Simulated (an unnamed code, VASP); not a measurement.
# Cross-check of Pb (Pb(111) film of 2 layers) between VASP and the unnamed code, part 2 of 2

One calculation is typed for both programs; each brings its own data sets. How far apart do they land? Of the first pair: The structure shown is the start of the unnamed-code relaxation below; VASP solves that cell, so the two are compared at the walk's first step.

VASP 6.6.1 and the unnamed code.

So far. Step 3 (VASP: single point, PBE, start cell, pair 1): The run ends at a pressure of -0.27 GPa, with forces up to 0.55 eV/Å.

**6. VASP: single point, PBE, relaxed cell, pair 2**

Level of this step: PBE; plane waves and PAW (Pb_d) (VASP).

The same cell, functional, mesh and smearing now go to VASP, with its own data sets.

Input file INCAR:

```
SYSTEM = Pb
PREC = Accurate
ENCUT = 400
EDIFF = 1E-06
NELM = 120
ISMEAR = 0
SIGMA = 0.1
LREAL = .FALSE.
ALGO = Normal
GGA = PE
NBANDS = 20
LORBIT = 11
LWAVE = .FALSE.
LCHARG = .FALSE.
ISIF = 2
LDIPOL = .TRUE.
IDIPOL = 3
DIPOL = 0.5 0.5 0.235
LVHAR = .TRUE.
LASPH = .TRUE.
GGA_COMPAT = .FALSE.
NELMDL = -8
KPAR = 2
```

Input file POSCAR:

```
Pb
1.0
    3.5315344808      0.0000000000      0.0000000000
   -1.7657672404      3.0583985747      0.0000000000
    0.0000000000      0.0000000000     29.5157663076
Pb
2
Direct
    0.0000000000      0.0000000000      0.1901952900
    0.3333333333      0.6666666667      0.2793124251
```

Input file KPOINTS:

```
Automatic mesh
0
Gamma
9 9 1
0 0 0
```

PAW data sets: Pb_d (PBE family, release 64).

The run is started by

```bash
> mpirun -np 2 vasp_std
```

Some long numbers in the logs are rounded to 6 decimals here.

The program printed:

```text
[... set-up lines as in an earlier step ...]
 entering main loop
       N       E                     dE             d eps       ncg     rms          rms(c)
DAV:   1     0.247239067842E+03    0.24724E+03   -0.10512E+04   568   0.885E+02
DAV:   2     0.127667111497E+02   -0.23447E+03   -0.23048E+03   536   0.325E+02
DAV:   3    -0.629121939904E+01   -0.19058E+02   -0.19005E+02   572   0.127E+02
DAV:   4    -0.695145230980E+01   -0.66023E+00   -0.65992E+00   564   0.325E+01
[...]
DAV:  21    -0.689824362954E+01   -0.64880E-05   -0.16963E-07   440   0.186E-03    0.180E-04
DAV:  22    -0.689824685003E+01   -0.32205E-05   -0.86954E-08   380   0.149E-03    0.104E-04
DAV:  23    -0.689824757208E+01   -0.72205E-06   -0.98597E-09   404   0.740E-04
   1 F= -.68982476E+01 E0= -.68963274E+01  d E =-.384027E-02
```

OUTCAR, selected parts (step 6):

```text
  Total       -0.0388036     -0.0388036     -0.0253952      0.0000000      0.0000000      0.0000000
  in kB       -0.1950165     -0.1950165     -0.1276292      0.0000000      0.0000000      0.0000000
  external PRESSURE =      -0.1725541 kB  Pullay stress =       0.0000000 kB

 POSITION                                       TOTAL-FORCE (eV/Angst)
 -----------------------------------------------------------------------------------
      0.00000      0.00000      5.61376         0.000000     -0.000000     -0.003910
     -0.00000      2.03893      8.24412        -0.000000      0.000000      0.003910
 -----------------------------------------------------------------------------------
    total drift:                                0.000000     -0.000000      0.000016

  FREE ENERGIE OF THE ION-ELECTRON SYSTEM (eV)
  ---------------------------------------------------
  free  energy   TOTEN  =        -6.8982475721 eV

  energy  without entropy=       -6.8944073027  energy(sigma->0) =       -6.89632744

[... 1 part as in an earlier step ...]

[... 2 further parts left out ...]
[key lines of the parts left out:]
E-fermi :  -1.7000
```

The run ends at a pressure of -0.02 GPa, with forces up to 0.0039 eV/Å.

**7. Differences**

The largest component of a force difference here is 4 meV/Å. Where the cell holds vacuum, a pressure given here is an average over it and none of the material.

**8. The unnamed code: relaxation, PBE**

This run makes the geometry at which the two programs are then compared.

The structure compared here is the end of the unnamed-code relaxation.

Input file input.yaml:

```yaml
crystal:
  lattice:
    - [3.5315344808, 0.0, 0.0]
    - [-1.7657672404, 3.0583985747, 0.0]
    - [0.0, 0.0, 29.5157663076]
  atoms:
    - { symbol: Pb, position: [0.0, 0.0, 0.19019529] }
    - { symbol: Pb, position: [0.3333333333, 0.6666666667, 0.2793124251] }
  periodic: [true, true, false]
kpoints:
  mp_grid: { grid: [9, 9, 1] }
hamiltonian:
  xc: pbe
scf:
  occupations: { method: methfessel_paxton, width: 0.2 }
output:
  forces: true
  stress: true
  eigenvalues: true
  write_density: true
  write_potential: true
  elf: true
  volumetric_format: npy
relax:
  adjacent_minimum: "off"
  f_tol: 0.001
  max_steps: 60
  cell: { stress_2d_tol: 0.002 }
```

The run is started by

```bash
> dft run input.yaml --threads 4 --pin off --max-ram 16384MiB --backend cpu --events-out ev --progress --plain --runs-dir out
```

The program printed:

```text
[...]
Crystal: 2 atoms, lattice volume = 318.795 Å³
Basis set: ecut = 420 eV, 6165 PW (Γ), exchange–correlation on 48×48×400 points (8 copies of the dense FFT grid, shifted against one another)
Bands: 18, of which v1, the nominal top of the filled ones, is band 14 counted from 1 (13 counted from 0)
Symmetry: 12 space group operations
[...]
k-points: 12 of 81
[...]
° read free of the cell's end (the report's vacuum.weakly_bound_levels)
--- Relaxed structure (4 steps of the walk, 4 accepted, 1 SCFs on fresh bases) ---
[...]
cell:  # Å, volume = 318.6841 Å³
    - [3.530920, 0.0, 0]
    - [-1.765460, 3.057866, 0]
    - [0, 0, 29.5157663076]
  atoms:
    - { symbol: Pb, position: [9.251858539620023e-18, -5.088522196306341e-17, 0.190173] }
    - { symbol: Pb, position: [0.333333, 0.666667, 0.279335] }
[key lines of the parts left out:]
SCF converged after 8 iterations
Free energy (F): -23812.594057 eV
Fermi energy:    -3.783450 eV
P = ½ c Tr σ = -0.0004 N/m
```

Wall time 9.7 s (4 threads of Arm Neoverse V1, shared host); peak memory 0.59 GiB.

**9. VASP: single point, PBE, relaxed cell, pair 3**

The same cell, functional, mesh and smearing now go to VASP, with its own data sets.

INCAR, as its differences from that of step 6:

```diff
@@ -5,4 +5,4 @@
 NELM = 120
-ISMEAR = 0
-SIGMA = 0.1
+ISMEAR = 1
+SIGMA = 0.2
 LREAL = .FALSE.
```

Input file POSCAR:

```
Pb
1.0
    3.5309195441      0.0000000000      0.0000000000
   -1.7654597721      3.0578660239      0.0000000000
    0.0000000000      0.0000000000     29.5157663076
Pb
2
Direct
    0.0000000000      0.0000000000      0.1901731783
    0.3333333333      0.6666666667      0.2793345368
```

KPOINTS is that of step 6.

The run is started by

```bash
> mpirun -np 2 vasp_std
```

The program printed:

```text
[... set-up lines as in an earlier step ...]
 entering main loop
       N       E                     dE             d eps       ncg     rms          rms(c)
DAV:   1     0.253080015775E+03    0.25308E+03   -0.10452E+04   544   0.883E+02
DAV:   2     0.134933557131E+02   -0.23959E+03   -0.23570E+03   532   0.327E+02
DAV:   3    -0.632375681709E+01   -0.19817E+02   -0.19780E+02   592   0.130E+02
DAV:   4    -0.695226282989E+01   -0.62851E+00   -0.62837E+00   560   0.320E+01
[...]
DAV:  21    -0.689771055077E+01   -0.71684E-05   -0.21299E-07   448   0.221E-03    0.184E-04
DAV:  22    -0.689771353950E+01   -0.29887E-05   -0.73920E-08   380   0.147E-03    0.104E-04
DAV:  23    -0.689771425075E+01   -0.71125E-06   -0.92059E-09   412   0.601E-04
   1 F= -.68977143E+01 E0= -.68966554E+01  d E =-.317646E-02
```

Hardware: 2 MPI ranks of AMD EPYC 9R45 (Zen 5), shared host.

From OUTCAR (step 9):

```text
  Total       -0.0392112     -0.0392112     -0.0253852      0.0000000      0.0000000     -0.0000000
  in kB       -0.1971336     -0.1971336     -0.1276236      0.0000000      0.0000000     -0.0000000
  external PRESSURE =      -0.1739636 kB  Pullay stress =       0.0000000 kB

 POSITION                                       TOTAL-FORCE (eV/Angst)
 -----------------------------------------------------------------------------------
      0.00000      0.00000      5.61311         0.000000      0.000000     -0.004000
     -0.00000      2.03858      8.24477        -0.000000      0.000000      0.004000
 -----------------------------------------------------------------------------------
    total drift:                                0.000000     -0.000000      0.000017

  FREE ENERGIE OF THE ION-ELECTRON SYSTEM (eV)
  ---------------------------------------------------
  free  energy   TOTEN  =        -6.8977142508 eV

  energy  without entropy=       -6.8945377911  energy(sigma->0) =       -6.89665543

[... 1 part as in an earlier step ...]

[... 2 further parts left out ...]
[key lines of the parts left out:]
E-fermi :  -1.6902
```

The run ends at a pressure of -0.02 GPa, with forces up to 0.004 eV/Å.

**10. Side by side**

The largest component of a force difference here is 4 meV/Å. Where the cell holds vacuum, a pressure given here is an average over it and none of the material.

**11. Outcome**

- r.m.s. force difference (single point, PBE, start cell, pair 1): 0.27 % of the r.m.s. force
- r.m.s. force difference (single point, PBE, relaxed cell, pair 2): 2.3 meV/Å
- r.m.s. force difference (single point, PBE, relaxed cell, pair 3): 2.3 meV/Å

**Reading.** The r.m.s. force difference is 2.3 meV/Å (single point, PBE, relaxed cell, pair 3), within the 12 meV/Å picked in this series as the mark of a large difference. Such differences can come from data sets, numerical settings and the points named under the comparisons, not from the functional's error against experiment.

[Lines on the potential files, build, host, timing and source positions are cut from VASP's logs without a mark.]

[Logs are printed without paths, hosts, clocks, repeated set-up lines and the standing remarks that a program may print on its own settings, such as how far it seeks lower states.]

[Hosts, paths, dates, database ids (printed as entryN), source tags and the programs' standing remarks are cut or masked in the printed files.]
